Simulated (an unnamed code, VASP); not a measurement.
# Ge (Germanium): VASP beside the unnamed code, part 2 of 2

Wanted: the spread between two codes on one cell, functional and k mesh. The cell is taken from a series of runs on this material, whose earlier steps may have relaxed, scaled, displaced or heated it; both programs get it as it stands.

VASP 6.6.1 and the unnamed code.

So far: Starting point; VASP: G0W0 gap, HSE06 form with 30 % exact exchange, screening 0.2078 1/A with an exact-exchange share of 0.3.

## 3. The unnamed code: G0W0 gap, HSE06 form with 30 % exact exchange, screening 0.2078 1/A with an exact-exchange share of 0.3

Level of this step: the unnamed code beside VASP: G0W0 on Kohn-Sham DFT, plane waves, HSE06 form with 30 % exact exchange, screening 0.2078 1/A (unnamed code).

The unnamed code runs on its PAW soft_1 files.

The same cell, functional and mesh now go to the unnamed code, which takes its cutoff from its data sets.

input.yaml reads:

```yaml
crystal:
  lattice:
    - [0.0, 2.82891, 2.82891]
    - [2.82891, 0.0, 2.82891]
    - [2.82891, 2.82891, 0.0]
  atoms:
    - { symbol: Ge, position: [0.0, 0.0, 0.0] }
    - { symbol: Ge, position: [0.25, 0.25, 0.25] }
kpoints:
  mp_grid: { grid: [6, 6, 6] }
hamiltonian:
  xc:
    exchange: pbe
    correlation: pbe
    exx: { coeff: 0.3, omega: 0.2078 }
  pseudopotentials: { kind: paw, paw: { folder: soft_1 } }
scf:
  occupations: { method: fixed }
gw:
  n_empty_bands: 188
  ecut_chi: 150.0
  qp_bands: [v2, c2]
  qp_kpoints: band_edges
  screening: { model: contour_deformation }
```

The run is started by

```sh
$ dft run input.yaml --threads 3 --pin off --max-ram 92160MiB --backend cuda --events-out ev --progress --plain --runs-dir out --devices 1 --max-vram 13GiB
```

Numbers of over 12 decimals in the logs are rounded to 6 here.

The log of the run:

```text
GPUs: using 1 of 1 available (devices: 1).
Engine: dft, x86_64-unknown-linux-gnu
Pseudopotentials: kind: paw
Pseudopotential: Ge, paw, valence charge 14, recommended cutoff 420 eV (normal), soft_1/Ge.paw
Functional definition: unnamed
  parameter a_1 = 0.3
  parameter omega_1 = 0.2078/angstrom
  exchange = pbe_x + (-a_1)*pbe_x_sr(omega_1) + a_1*exact_x_sr(omega_1)
  correlation = pbe_c
davidson cushion auto → on  (no smearing: the cushion is to keep the highest requested band from converging to the state above it; pin scf.eigensolver.cushion to override)
device memory: the entry about to start is reckoned to put 0.5 GiB on a device that reports 42.6 GiB free (of which the cap on the GPU budget leaves the run 13.0 GiB)
GPU FFT provider: cuFFT
GPU libraries: cuBLAS 13.8.2, cuFFT 12.4.0, cuSOLVER 12.3.4
Crystal: 2 atoms, lattice volume = 45.278 Å³
Basis set: ecut = 420 eV, 893 PW (Γ)
Bands: 18, of which v1, the nominal top of the filled ones, is band 14 counted from 1 (13 counted from 0)
Symmetry: 48 space group operations
Space group: Fd-3m (ITA 227), of the structure as read, at distance tolerance 3.6e-5 Å
k-points: 16 of 216
Non-local potential: Ge, projectors of the file, l = 0: 2, l = 1: 2, l = 2: 3, l = 3: 1
PAW form: soft (Blöchl's): semilocal exchange-correlation on the pseudo side does not see the compensation charge
PAW frozen core: Ge, regenerated for the run's functional, and the local potential with it (the file was generated under x = pbe(κ = 0.804, μ = 0.219515), c = pbe(β = 0.066725))
PAW one-centre angular grid: Ge, 590 points (default); XC on 64 Gauss nodes
Initial density: superposition of atomic densities (chi_scale 0.1, normalization cell)
Initial wavefunctions: pseudopotential atomic-orbital guess
GPU buffer pool allocated for 19683 grid points (all kernels)
GPU transforms: local potential and band sums: pruned to the plane-wave sphere, on 25×27×27
Functional: x = pbe(κ = 0.804, μ = 0.219515), c = pbe(β = 0.066725), warm-up for x = pbe(κ = 0.804, μ = 0.219515) + 0.3 (exact − pbe) at short range (hse, ω = 0.2078 Å⁻¹), c = pbe(β = 0.066725)
SCF iter   1: F=—  HF=-8589.913074 eV  |F-HF|=—  |Δ(HF+E_count)|=         —  Δρ=3.56e-2  dr2=4.54e-1  ethr=1.00e-1  ⟨swp⟩=4.7  Hψ=839  notcnv=0
preconditioner: auto → none  [insulator: Δε(μ)=0.001 eV  Ē_g=23.332 eV  n_scr=14 (ndim 8)  ℏωp=29.2 eV  f_vac=0.000]
SCF iter   2: F=—  HF=-8589.909129 eV  |F-HF|=—  |Δ(HF+E_count)|=   3.95e-3  Δρ=1.81e-2  dr2=1.00e-1  ethr=1.62e-3  ⟨swp⟩=3.7  Hψ=714  notcnv=0  defer=1
iter 3 solved again at ethr=4.02e-6 eV; its pass at ethr=3.58e-4 eV (dr2=1.13e-3 eV) is discarded
SCF iter   3: F=—  HF=-8589.911610 eV  |F-HF|=—  |Δ(HF+E_count)|=   2.48e-3  Δρ=1.74e-3  dr2=1.15e-3  ethr=4.02e-6  ⟨swp⟩=4.1  Hψ=1649  notcnv=0
SCF iter   4: F=—  HF=-8589.909762 eV  |F-HF|=—  |Δ(HF+E_count)|=   1.85e-3  Δρ=1.33e-3  dr2=2.61e-4  ethr=4.02e-6  ⟨swp⟩=3.9  Hψ=957  notcnv=0
SCF iter   5: F=—  HF=-8589.909846 eV  |F-HF|=—  |Δ(HF+E_count)|=   8.39e-5  Δρ=1.64e-4  dr2=5.77e-6  ethr=9.31e-7  ⟨swp⟩=3.5  Hψ=761  notcnv=0
SCF iter   6: F=—  HF=-8589.909846 eV  |F-HF|=—  |Δ(HF+E_count)|=   1.90e-8  Δρ=2.28e-5  dr2=1.81e-7  ethr=2.06e-8  ⟨swp⟩=3.3  Hψ=824  notcnv=0
SCF iter   7: F=-8589.909846 eV  HF=-8589.909846 eV  |F-HF|=3.85e-9  |Δ(HF+E_count)|=   8.56e-8  Δρ=2.80e-6  dr2=1.60e-9  ethr=6.47e-10  ⟨swp⟩=3.9  Hψ=947  notcnv=0
SCF 1 converged in 7 iterations: F = -8589.909846 eV  dr2 = 1.60e-9
  greatest PAW one-centre occupation: 0.998 electrons in one spin orbital (limit 2), on the Ge atom at site 1 (counted from 0), in its partial waves of l = 2
device memory: the entry about to start is reckoned to put 1.2 GiB on a device that reports 42.6 GiB free (of which the cap on the GPU budget leaves the run 13.0 GiB)
GPU FFT provider: cuFFT
GPU libraries: cuBLAS 13.8.2, cuFFT 12.4.0, cuSOLVER 12.3.4
Initial density: handed on by an earlier stage of this run
Initial wavefunctions: those handed on with the density
GPU buffer pool allocated for 19683 grid points (all kernels)
GPU transforms: local potential and band sums: pruned to the plane-wave sphere, on 25×27×27
Functional: x = pbe(κ = 0.804, μ = 0.219515) + 0.3 (exact − pbe) at short range (hse, ω = 0.2078 Å⁻¹), c = pbe(β = 0.066725)
Exchange kernel: α = 0.3000, screened, ω = 0.2078 Å⁻¹, Wigner–Seitz truncation, v(0) = 1047.3371 eV·Å³, q-mesh 6×6×6, nearest image of the exchange supercell L = 24.00 Å, pair-density grid 20×20×20, without the augmentation charges, whose exchange is taken in its separable form by FFT convolution over the k-point mesh (sized by the pseudopotential files, 24×24×24 at the most), smooth part of the exact exchange by density-matrix convolution in up to 2.45 GiB of GPU memory as planned if the GPU has room (build and FFT work areas not counted)
Frozen-core exchange: fock
iter 1 solved again at ethr=2.73e-5 eV; its pass at ethr=1.00e-1 eV (dr2=7.65e-3 eV) is discarded
[...]
NSCF: frozen V_eff on 1 k-points
device memory: the entry about to start is reckoned to put 0.3 GiB on a device that reports 51.9 GiB free (of which the cap on the GPU budget leaves the run 13.0 GiB)
NSCF: frozen V_eff on 1 k-points
hybrid SCF converged: 2 outer / 9 inner (+7 warm-up), last move |dexx| = 2.25e-6 eV, tail = 1.99e-7 eV
Stability not checked: this state was not tested for a lower state beside it, because the functional holds exact exchange (a hybrid, or Hartree-Fock), whose exchange loop this test does not read (fock_operator; see scf.lower_state_search)
Free energy (F): -8592.082544 eV
Frozen-core exchange: fock
Harris-Foulkes:  -8592.082544 eV  (|F-HF|=1.59e-8)
Internal energy: -8592.082544 eV  (E = F + TS)
E sigma→0 (E₀):  -8592.082544 eV
Fermi energy:    8.158174 eV
--- Per-component energies (eV) ---
  E_band       = -391.149431
  E_kinetic    = 183.728106
  E_local      = -4501.899522  (includes V_loc(G=0)·N_el)
  E_nonlocal   = 434.049681
  E_hartree    = 2151.003705
  E_xc         = -109.933206
  E_vxc        = -99.462061  (∫ρ·V_xc dr)
  E_exx        = -130.969889  (= α·E_x^exact, valence–valence)
  E_paw        = -3930.041792  (= ΣΔE_a)
  E_vpaw       = -447.627252  (= ΣTr[D̂ρ^β])
  E_aug_tail   = 0.000040  (compensation charges beyond the density's cutoff)
  E_ewald      = -2687.134708
  E_core_change = -0.884959  (= ΣΔE_core)
  E_smearing   = -0.000000  (= −TS)
  E_closure    = -0.000000  (closes the sum)
  Σ components = -8592.082544   (vs F -8592.082544, Δ=-1.82e-12)
--- Band table (eV; the first three rows and the last of 16) ---
  k-point 0: bands = [... 10 lower, -6.1360, 8.1582, 8.1582, 8.1582, 9.2154, 11.5091]
  k-point 1: bands = [... 10 lower, -5.7556, 4.8636, 7.6053, 7.6053, 9.9655, 12.2502]
  k-point 2: bands = [... 10 lower, -4.6966, 1.4743, 6.8847, 6.8847, 9.3536, 12.8078]
  k-point 15: bands = [... 10 lower, -1.6205, -1.6205, 4.0445, 4.0445, 11.6470, 11.6470]
  guard bands above this table: 2 of the run's 18 bands. The solve was not asked for them (output.publish_guard_bands: true or output.eigenvalues: true publishes all)
--- G₀W₀: contour deformation, 7 samples at zero and on the imaginary axis and 2 off it, 216 q-points, 188 empty bands' worth ---
  eigenvalues of the whole cell's RPA ε∞ on this k-mesh (on a slab, of 1 + 4πα/V) = 21.6642, 21.6642, 21.6642; static W/v taken at q = 0 is 0.046159
  bands read: the sum over 202 bands ends inside a degenerate multiplet in 2 slots, whose members it reads at an even weight; the widest, k=0: bands 202 to 204 (counted from 1) at 1/3 each
  gw.qp_kpoints: band_edges: 9 of 16 stored k-points solved, in 1 pass; an edge of the gap read off the rows below is read off those points alone
    valence top: of the k-points left out ik 8 came nearest to being solved in a further pass, in band 14 (counted from 1, as in the quasiparticle table): it holds the edge there only if its correction is more favourable than any solved in that band by at least 0.594 eV; those differ by 0.159 eV
    conduction bottom: of the k-points left out ik 10 came nearest to being solved in a further pass, in band 15 (counted from 1, as in the quasiparticle table): it holds the edge there only if its correction is more favourable than any solved in that band by at least 0.621 eV; those differ by 0.205 eV
    ik  band        ε_KS         Σx   Σc(E_QP)       V_xc       Z   E_QP_lin       E_QP  E_QP is
     0    13      8.1582   -15.4403     0.5882   -14.6329  0.7923     7.9383     7.9390  root
     0    14      8.1582   -15.4403     0.5882   -14.6329  0.7923     7.9383     7.9390  root
     0    15      9.2154   -12.4784    -3.8947   -16.2759  0.7936     9.1183     9.1181  root
     0    16     11.5091    -8.1395    -4.0016   -11.9035  0.7825    11.2725    11.2715  root
     1    13      7.6053   -15.1926     0.6998   -14.2878  0.7892     7.3997     7.4004  root
     1    14      7.6053   -15.1926     0.6998   -14.2878  0.7892     7.3997     7.4004  root
     1    15      9.9655   -10.0202    -3.8267   -13.6763  0.7923     9.7953     9.7949  root
     1    16     12.2502    -8.2294    -4.1833   -12.1467  0.7762    11.9856    11.9842  root
     2    13      6.8847   -15.2079     0.9566   -14.0691  0.7841     6.7019     6.7025  root
     2    14      6.8847   -15.2079     0.9566   -14.0691  0.7841     6.7019     6.7025  root
     2    15      9.3536    -9.7235    -3.6880   -13.2362  0.7960     9.1787     9.1783  root
     2    16     12.8078    -7.5576    -4.3495   -11.6086  0.7723    12.5110    12.5093  root
     3    13      6.6130   -15.2537     1.0606   -14.0215  0.7820     6.4408     6.4413  root
     3    14      6.6130   -15.2537     1.0606   -14.0215  0.7820     6.4408     6.4413  root
     3    15      9.1060    -9.7841    -3.6352   -13.2469  0.7969     8.9340     8.9336  root
     3    16     12.7526    -7.2013    -4.3207   -11.2196  0.7749    12.4520    12.4502  root
     4    13      6.7709   -14.8918     0.9231   -13.7876  0.7836     6.5892     6.5898  root
     4    14      6.7709   -14.8918     0.9231   -13.7876  0.7836     6.5892     6.5898  root
     4    15     10.4367    -7.6259    -3.7724   -11.1508  0.7927    10.1902    10.1892  root
     4    16     11.8706   -10.4226    -4.2387   -14.4435  0.7785    11.6537    11.6529  root
     6    13      4.7973   -14.8719     1.4877   -13.2842  0.7631     4.6971     4.6974  root
     6    14      5.9928   -15.0699     1.2398   -13.6795  0.7764     5.8417     5.8422  root
     6    15     10.5366    -8.5469    -3.8658   -12.1800  0.7917    10.3047    10.3038  root
     6    16     12.8516    -7.7055    -4.4253   -11.8116  0.7727    12.5341    12.5324  root
[...]
12    13      4.7473   -15.0146     1.6804   -13.2438  0.7612     4.6567     4.6569  root
    12    14      4.7473   -15.0146     1.6804   -13.2438  0.7612     4.6567     4.6569  root
    12    15      9.5331    -7.1064    -3.6668   -10.5122  0.7997     9.2731     9.2721  root
    12    16      9.5331    -7.1064    -3.6668   -10.5122  0.7997     9.2731     9.2721  root
    15    13      4.0445   -14.5508     1.8581   -12.6326  0.7509     3.9844     3.9845  root
    15    14      4.0445   -14.5508     1.8581   -12.6326  0.7509     3.9844     3.9845  root
    15    15     11.6470    -7.3485    -4.1449   -11.1908  0.7840    11.3461    11.3443  root
    15    16     11.6470    -7.3485    -4.1449   -11.1908  0.7840    11.3461    11.3443  root
```

Run time: 76 s. Hardware: 1 × NVIDIA H100 80GB HBM3 (shared by up to 6 runs) with 3 threads of AMD EPYC 7R13 (Zen 3), shared host; peak memory 1.5 GiB.

In the SCF lines HF is the Harris–Foulkes energy and dr2 the Hartree energy of the density residual, in eV; the loop may stop once dr2 is under the threshold and the program's other checks hold. Hψ counts applications of the Hamiltonian.

## 4. Comparison

Known differences besides the potentials themselves: exact exchange at q = 0 is treated differently, which shows on coarse meshes; VASP keeps PBE cores, the unnamed code makes them for the functional; fixed occupations in the unnamed code, narrow Gaussian smearing in VASP; the cutoff is 420 eV in the unnamed code and 400 eV in VASP; the unnamed code integrates over frequency by contour deformation, VASP on a grid of NOMEGA points; the unnamed code's G0W0 levels solve the quasiparticle equation, VASP's are linearised. Total energies have different zeros and are not compared.

Compared:

```tsv
quantity	unnamed code	VASP	difference
G0W0 gap on the mesh (eV)	0.99	1.12	-0.13
Kohn-Sham gap under it (eV)	0.95	0.96	-0.01
```

## 5. Outcome

- difference in G0W0 gap on the mesh (G0W0 gap, HSE06 form with 30 % exact exchange, screening 0.2078 1/A with an exact-exchange share of 0.3): -0.13 eV

In words: The difference in G0W0 gap on the mesh is -0.13 eV (G0W0 gap, HSE06 form with 30 % exact exchange, screening 0.2078 1/A with an exact-exchange share of 0.3). Such differences can come from data sets, numerical settings and the points named under the comparisons, not from the functional's error against experiment.

[Lines on the potential files, build, host, timing and source positions are cut from VASP's logs without a mark.]

[Logs are printed without paths, hosts, clocks, repeated set-up lines and the standing remarks that a program may print on its own settings, such as how far it seeks lower states.]

[Hosts, paths, dates, database ids (printed as entryN), source tags and the programs' standing remarks are cut or masked in the printed files.]
